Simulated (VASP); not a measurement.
# PbO (Pm-3m) in VASP: G0W0 quasiparticle levels with PBE

Aim: the G0W0 quasiparticle levels of PbO with PBE.

Everything below comes from runs of VASP 6.6.1. Logs are shortened: lines on timing, memory, paths and dates and some standing lists are left out, and cuts for length are marked.

## Step 1: The cell of the first run

Symmetry: Pm-3m, No. 221, cubic system. Conventional cell: a = 3.179 Å, b = 3.179 Å, c = 3.179 Å, α = 90.00°, β = 90.00°, γ = 90.00°. Within 3.6 Å of Pb (site symmetry m-3m) lie 8 O at 2.75 Å and 6 Pb at 3.18 Å. O (site symmetry m-3m) has 8 Pb at 2.75 Å and 6 O at 3.18 Å within 3.6 Å.

## Step 2: G0W0 quasiparticle levels, PBE

The input, POSCAR:

```
PbO
1.0
    3.1793716484      0.0000000000      0.0000000000
    0.0000000000      3.1793716484      0.0000000000
    0.0000000000      0.0000000000      3.1793716484
Pb O
1 1
Direct
    0.0000000000      0.0000000000      0.0000000000
    0.5000000000      0.5000000000      0.5000000000
```

The input, INCAR.step1:

```
SYSTEM = PbO
PREC = Accurate ; ENCUT = 500
EDIFF = 1E-8 ; ISMEAR = 0
SIGMA = 0.01 ; LREAL = .False.
LASPH = .True. ; NELM = 100
ALGO = Normal ; LWAVE = .True.
LCHARG = .False. ; GGA = PE
```

The input, INCAR.step2:

```
SYSTEM = PbO
PREC = Accurate ; ENCUT = 500
EDIFF = 1E-8 ; ISMEAR = 0
SIGMA = 0.01 ; LREAL = .False.
LASPH = .True. ; NELM = 1
ALGO = Exact ; LWAVE = .True.
LCHARG = .False. ; GGA = PE
NBANDS = 71 ; LOPTICS = .True.
ISTART = 1
```

The input, INCAR.step3:

```
SYSTEM = PbO
PREC = Accurate ; ENCUT = 500
EDIFF = 1E-8 ; ISMEAR = 0
SIGMA = 0.01 ; LREAL = .False.
LASPH = .True. ; ALGO = EVGW0
LWAVE = .False. ; LCHARG = .False.
GGA = PE ; NELMGW = 1
NBANDS = 71 ; ENCUTGW = 80.0
NOMEGA = 48 ; PRECFOCK = Fast
ISTART = 1 ; NBANDSGW = 19
```

The input, KPOINTS:

```
regular mesh
0
Gamma
  4 4 4
  0 0 0
```

Potentials or basis: VASP PAW PBE potentials, release 64 (Pb_d_GW, O_GW).

The run is started by

```sh
$ cat potpaw_PBE.64/Pb_d_GW/POTCAR potpaw_PBE.64/O_GW/POTCAR > POTCAR
$ cp INCAR.step1 INCAR
$ mpirun -np 1 vasp_std > vasp.out
$ cp INCAR.step2 INCAR
$ mpirun -np 1 vasp_std > vasp.out
$ cp INCAR.step3 INCAR
$ mpirun -np 1 vasp_std > vasp.out
```

OUTCAR:

```text
SYSTEM = PbO
   PREC = Accurate
   ENCUT = 500
   EDIFF = 1E-8
   ISMEAR = 0
   LREAL = .False.
   LASPH = .True.
   GGA = PE
   NELMGW = 1
   ENCUTGW = 80.0
   PRECFOCK = Fast
   ISTART = 1

 ion  position               nearest neighbor table
   1  0.000  0.000  0.000-
   2  0.500  0.500  0.500-

  LATTYP: Found a simple cubic cell.
 ALAT       =     3.1793716484

  Lattice vectors:

 A1 = (   3.1793716484,   0.0000000000,   0.0000000000)
 A2 = (   0.0000000000,   3.1793716484,   0.0000000000)
 A3 = (   0.0000000000,   0.0000000000,   3.1793716484)

Analysis of symmetry for initial positions (statically):
=====================================================================
 Subroutine PRICEL returns:
 Original cell was already a primitive cell.

 Routine SETGRP: Setting up the symmetry group for a
 simple cubic supercell.

 Subroutine GETGRP returns: Found 48 space group operations
 (whereof 48 operations were pure point group operations)
 out of a pool of 48 trial point group operations.

The static configuration has the point symmetry O_h .

Analysis of symmetry for dynamics (positions and initial velocities):
=====================================================================
 Subroutine PRICEL returns:
 Original cell was already a primitive cell.

 Routine SETGRP: Setting up the symmetry group for a
 simple cubic supercell.

 Subroutine GETGRP returns: Found 48 space group operations
 (whereof 48 operations were pure point group operations)
 out of a pool of 48 trial point group operations.

The dynamic configuration has the point symmetry O_h .

 Subroutine INISYM returns: Found 48 space group operations
 (whereof 48 operations are pure point group operations),
 and found     1 'primitive' translations

----------------------------------------------------------------------------------------

                                     Primitive cell

  volume of cell :      32.1384

  direct lattice vectors                    reciprocal lattice vectors
     3.179371648  0.000000000  0.000000000     0.314527558  0.000000000  0.000000000
     0.000000000  3.179371648  0.000000000     0.000000000  0.314527558  0.000000000
     0.000000000  0.000000000  3.179371648     0.000000000  0.000000000  0.314527558

  length of vectors
     3.179371648  3.179371648  3.179371648     0.314527558  0.314527558  0.314527558

  position of ions in fractional coordinates (direct lattice)
     0.000000000  0.000000000  0.000000000
     0.500000000  0.500000000  0.500000000

  ion indices of the primitive-cell ions
   primitive index   ion index
                 1           1
                 2           2

----------------------------------------------------------------------------------------

 KPOINTS: regular mesh

Automatic generation of k-mesh.
 Grid dimensions read from file:
 generate k-points for:    4    4    4

 Generating k-lattice:

  Cartesian coordinates                     Fractional coordinates (reciprocal lattice)
     0.078631889  0.000000000  0.000000000     0.250000000  0.000000000  0.000000000
     0.000000000  0.078631889  0.000000000     0.000000000  0.250000000  0.000000000
     0.000000000  0.000000000  0.078631889     0.000000000  0.000000000  0.250000000

  Length of vectors
     0.078631889  0.078631889  0.078631889

  Shift w.r.t. Gamma in fractional coordinates (k-lattice)
     0.000000000  0.000000000  0.000000000

 Subroutine IBZKPT returns following result:
 ===========================================

 Found     10 irreducible k-points:

 Following reciprocal coordinates:
            Coordinates               Weight
  0.000000  0.000000  0.000000      1.000000
  0.250000  0.000000  0.000000      6.000000
  0.500000  0.000000  0.000000      3.000000
  0.250000  0.250000  0.000000     12.000000
  0.500000  0.250000  0.000000     12.000000
  0.500000  0.500000  0.000000      3.000000
  0.250000  0.250000  0.250000      8.000000
  0.500000  0.250000  0.250000     12.000000
  0.500000  0.500000  0.250000      6.000000
  0.500000  0.500000  0.500000      1.000000
   k-points           NKPTS =     10   k-points in BZ     NKDIM =     64   number of bands    NBANDS=     71
   number of dos      NEDOS =    301   number of ions     NIONS =      2
   total plane-waves  NPLWV =  13824
   dimension x,y,z NGX =    24 NGY =   24 NGZ =   24
   dimension x,y,z NGXF=    48 NGYF=   48 NGZF=   48
   ions per type =               1   1
   NGX,Y,Z   is equivalent  to a cutoff of  12.55, 12.55, 12.55 a.u.
   NGXF,Y,Z  is equivalent  to a cutoff of  25.10, 25.10, 25.10 a.u.
 SYSTEM =  PbO
   PREC   = accura    normal or accurate (medium, high low for compatibility)
   ISTART =      1    job   : 0-new  1-cont  2-samecut
   ICHARG =      0    charge: 1-file 2-atom 10-const
   ISPIN  =      1    spin polarized calculation?
   LNONCOLLINEAR =      F non collinear calculations
   LSORBIT =      F    spin-orbit coupling
   LASPH  =      T    aspherical Exc in radial PAW
   ENCUT  =  500.0 eV  36.75 Ry    6.06 a.u.   5.80  5.80  5.80*2*pi/ulx,y,z
   NELM   =     60;   NELMIN=  2; NELMDL=  0     # of ELM steps
   EDIFF  = 0.1E-07   stopping-criterion for ELM
   LREAL  =      F    real-space projection
   EDIFFG = 0.1E-06   stopping-criterion for IOM
   NSW    =      0    number of steps for IOM
   IBRION =     -1    ionic relax: 0-MD 1-quasi-New 2-CG
   NFREE  =      0    steps in history (QN), initial steepest desc. (CG)
   ISIF   =      0    stress and relaxation
   ISYM   =      3    0-nonsym 1-usesym 2-fastsym
   POTIM  = 0.5000    time-step for ionic-motion
   TEBEG  =    0.0;   TEEND  =   0.0 temperature during run
   PSTRESS=    0.0 pullay stress
   NELECT =      22.0000    total number of electrons
   NUPDOWN=      -1.0000    fix difference up-down
   EMIN   =  10.00;   EMAX   =-10.00  energy-range for DOS
   EFERMI =   0.00;   METHOD = LEGACY
   ISMEAR =     0;   SIGMA  =   0.01  broadening in eV -4-tet -1-fermi 0-gaus
   EFERMI_NEDOS =   21; number of points for ismear=-14 and -15
   IALGO  =     38    algorithm
   IMIX   =      4    mixing-type and parameters
     AMIX     =   0.40;   BMIX     =  1.00
     AMIX_MAG =   1.60;   BMIX_MAG =  1.00
  volume/ion in A,a.u.               =      16.07       108.44
  Fermi-wavevector in a.u.,A,eV,Ry     =   1.442805  2.726507 28.323077  2.081687
  Thomas-Fermi vector in A             =   2.561284
   LORBIT       =      0    0 simple, 1 ext, 2 COOP (PROOUT), +10 PAW based schemes
   GGA     = PE    functional components
   LHFCALC =     T    Hartree Fock is set to
   PRECFOCK=fast      Normal, Fast or Accurate (Low or Medium for compatibility)
   ENCUT4O =  -1.0   cutoff for four orbital integrals eV
   NKREDX  =     1    reduce k-point grid by
   NKREDY  =     1    reduce k-point grid by
   NKREDZ  =     1    reduce k-point grid by
   AEXX    =    1.0000 exact exchange contribution
   HFSCREEN=    0.0000 screening length (either q_TF or 0.3 A-1)
   HFSCREENC=   0.0000 screening length for correlation (either q_TF or 0.3 A-1)
   ENCUTFOCK=  -1.0 apply spherical cutoff to Coloumb kernel
   IVDW    =     0    specifies the selected vdW correction
   LEPSILON=     F    determine dielectric tensor
   LRPA    =     F    only Hartree local field effects (RPA)
   LRPAFORCE           =     F    calculate RPA forces
   ENCUTGW             =  80.0    cutoff for response function in eV
   ENCUTGWSOFT         =  64.0    soft cutoff for Coulomb kernel in GW response function in eV
   ENCUTLF             =  -1.0    cutoff for local field effects
   NELMGW              =     1    number of iterations in solving QP/BSE equation
   NELMHF              =     1    number of iterations in the inner HF iteration
   NKREDLFX            =     1    NKREDLFY  =   1   NKREDLFZ  =   1
 non-spin polarized calculation
 Gauss-broadening in eV      SIGMA  =   0.01
  energy-cutoff  :      500.00
  volume of cell :       32.14
 maximum number of plane-waves:       840
 NGX is ok and might be reduce to    24
  NGX = 14; NGY = 14; NGZ = 14
   NGX = 11   NGY = 11   NGZ = 11
 maximum number of plane-waves:        60
 NGX is ok and might be reduce to    10

 QP shifts <psi_nk| G(iteration)W_0 |psi_nk>: iteration 1
 for sc-GW calculations column KS-energies equals QP-energies in previous step
 and V_xc(KS)=  KS-energies - (<T + V_ion + V_H > + <T+V_H+V_ion>^1  + <V_x>^1)

 k-point   1 :       0.0000    0.0000    0.0000
  band No.  KS-energies  QP-energies   sigma(KS)   V_xc(KS)     V^pw_x(r,r')   Z            occupation Imag(sigma)

      1    -135.1043    -162.6610     -29.1907       5.4451     -36.1736       0.7956       2.0000       1.0856
      2     -13.3909     -15.3713     -20.2381     -17.6481     -28.8398       0.7647       2.0000       2.7003
      3     -12.9169     -21.4619     -20.3307      -9.8336     -25.0255       0.8140       2.0000       1.0330
      4     -12.9169     -21.4619     -20.3307      -9.8336     -25.0255       0.8140       2.0000       1.0330
      5     -12.2114     -21.0993     -20.8068      -9.8894     -25.4717       0.8141       2.0000       0.9615
      6     -12.2114     -21.0993     -20.8068      -9.8894     -25.4717       0.8141       2.0000       0.9615
[... 11 lines left out ...]
     18      22.6368      23.6788      -8.4863      -9.7066      -3.2168       0.8538       0.0000      -1.1430
     19      22.6368      23.6788      -8.4863      -9.7066      -3.2168       0.8538       0.0000      -1.1430

 k-point   2 :       0.2500    0.0000    0.0000
  band No.  KS-energies  QP-energies   sigma(KS)   V_xc(KS)     V^pw_x(r,r')   Z            occupation Imag(sigma)

      1    -135.1044    -162.6592     -29.1907       5.4440     -36.1737       0.7956       2.0000       1.0856
      2     -13.0514     -15.0893     -20.7121     -18.0260     -29.3264       0.7587       2.0000       2.6090
      3     -12.8987     -21.4554     -20.3505      -9.8365     -25.0410       0.8138       2.0000       1.0284
      4     -12.6734     -21.1558     -20.4768     -10.0466     -25.2375       0.8133       2.0000       1.0479
      5     -12.3096     -21.1452     -20.7364      -9.8881     -25.4190       0.8145       2.0000       0.9828
      6     -12.3096     -21.1452     -20.7364      -9.8881     -25.4190       0.8145       2.0000       0.9828
[... 11 lines left out ...]
     18      22.0829      22.9249      -9.0928     -10.0748      -3.8448       0.8575       0.0000      -1.2270
     19      22.0829      22.9249      -9.0928     -10.0748      -3.8448       0.8575       0.0000      -1.2270
[... 142 lines left out ...]
      1    -135.1041    -162.7097     -29.1911       5.4439     -36.1736       0.7970       2.0000       1.0858
      2     -13.1430     -19.1270     -20.6624     -13.0843     -27.0029       0.7897       2.0000       1.6729
      3     -12.5082     -21.2253     -20.5739      -9.8765     -25.2870       0.8149       2.0000       1.0233
      4     -12.5082     -21.2253     -20.5739      -9.8765     -25.2870       0.8149       2.0000       1.0233
      5     -12.3592     -21.1423     -20.6572      -9.8781     -25.2816       0.8148       2.0000       0.9696
      6     -12.0522     -21.0031     -20.8821      -9.9003     -25.4774       0.8151       2.0000       0.9365
[... 11 lines left out ...]
     18      24.4140      26.0896     -10.6224     -12.5994      -5.2560       0.8475       0.0000      -1.3112
     19      25.1806      26.3252      -8.8203     -10.1471      -3.5780       0.8627       0.0000      -1.2595

 k-point  10 :       0.5000    0.5000    0.5000
  band No.  KS-energies  QP-energies   sigma(KS)   V_xc(KS)     V^pw_x(r,r')   Z            occupation Imag(sigma)

      1    -135.1041    -162.7052     -29.1912       5.4431     -36.1736       0.7969       2.0000       1.0858
      2     -12.6425     -21.2823     -20.4687      -9.8767     -25.2117       0.8157       2.0000       1.0629
      3     -12.6425     -21.2823     -20.4687      -9.8767     -25.2117       0.8157       2.0000       1.0629
      4     -12.6425     -21.2823     -20.4687      -9.8767     -25.2117       0.8157       2.0000       1.0629
      5     -12.0524     -13.8070     -22.2061     -19.8350     -31.1049       0.7400       2.0000       2.4572
      6     -12.0466     -20.9995     -20.8862      -9.9009     -25.4797       0.8150       2.0000       0.9352
[... 11 lines left out ...]
     18      22.7233      24.1576     -10.4141     -12.1085      -5.2169       0.8465       0.0000      -1.1230
     19      28.4356      30.0236      -9.4555     -11.2834      -4.2428       0.8688       0.0000      -1.4238
```

It took 60 s on 1 thread of Intel Xeon 6975P-C (Granite Rapids), shared host; peak memory 0.3 GiB.

Results:

| Property | Result |
| --- | --- |
| Quasiparticle gap | 1.16 eV |
| Least direct quasiparticle gap | 1.51 eV |
| Band gap of the starting levels on the mesh | 0.66 eV |
| Least direct gap of the starting levels on the mesh | 0.74 eV |

Caveat: the k points lie up to 0.49 Å⁻¹ apart; screening cutoff and mesh are small and nothing is extrapolated, so the quasiparticle values aren't converged; spin-orbit coupling is left out, which moves the levels of the heavy elements.

Checking the settings:

There is a warning in the output of the VASP run above:

```
Automatic setting of frequency mesh for GW failed. Frequency mesh
properly not suitable for determining QP energies. Consider
increasing number of kpoints.
```

The frequency grid, with NOMEGA = 48 and OMEGAMAX left to VASP, is too coarse for a Kohn–Sham gap of 0.66 eV. The warning speaks of k-points, but it appears when OMEGAMAX/NOMEGA is more than about half the Kohn–Sham gap, and a denser frequency grid ends it on the same k mesh.

The run was repeated with these lines in the INCAR, and nothing else changed:

```
NOMEGA = 112
OMEGAMAX = 30
```

The warning no longer appears. A third run, with NOMEGA = 208, tests whether that is enough.

|  | first run | second run | third run |
| --- | --- | --- | --- |
| quasiparticle gap (eV) | 1.16 | 0.51 | 0.48 |
| least direct quasiparticle gap (eV) | 1.51 | 1.41 | 1.39 |

The coarse grid made the gap 0.65 eV wider than the second run's. Refining further moves it by only 0.03 eV, so about 0.48 eV is the value to keep from these settings. The k mesh, the bands and the response cutoff are unchanged, so this says nothing about their convergence.

All runs used VASP 6.6.1, the later ones in a build with local bug fixes that don't change this comparison. The second took 88 s on one core of an Intel Xeon 6975P-C, on a shared host.
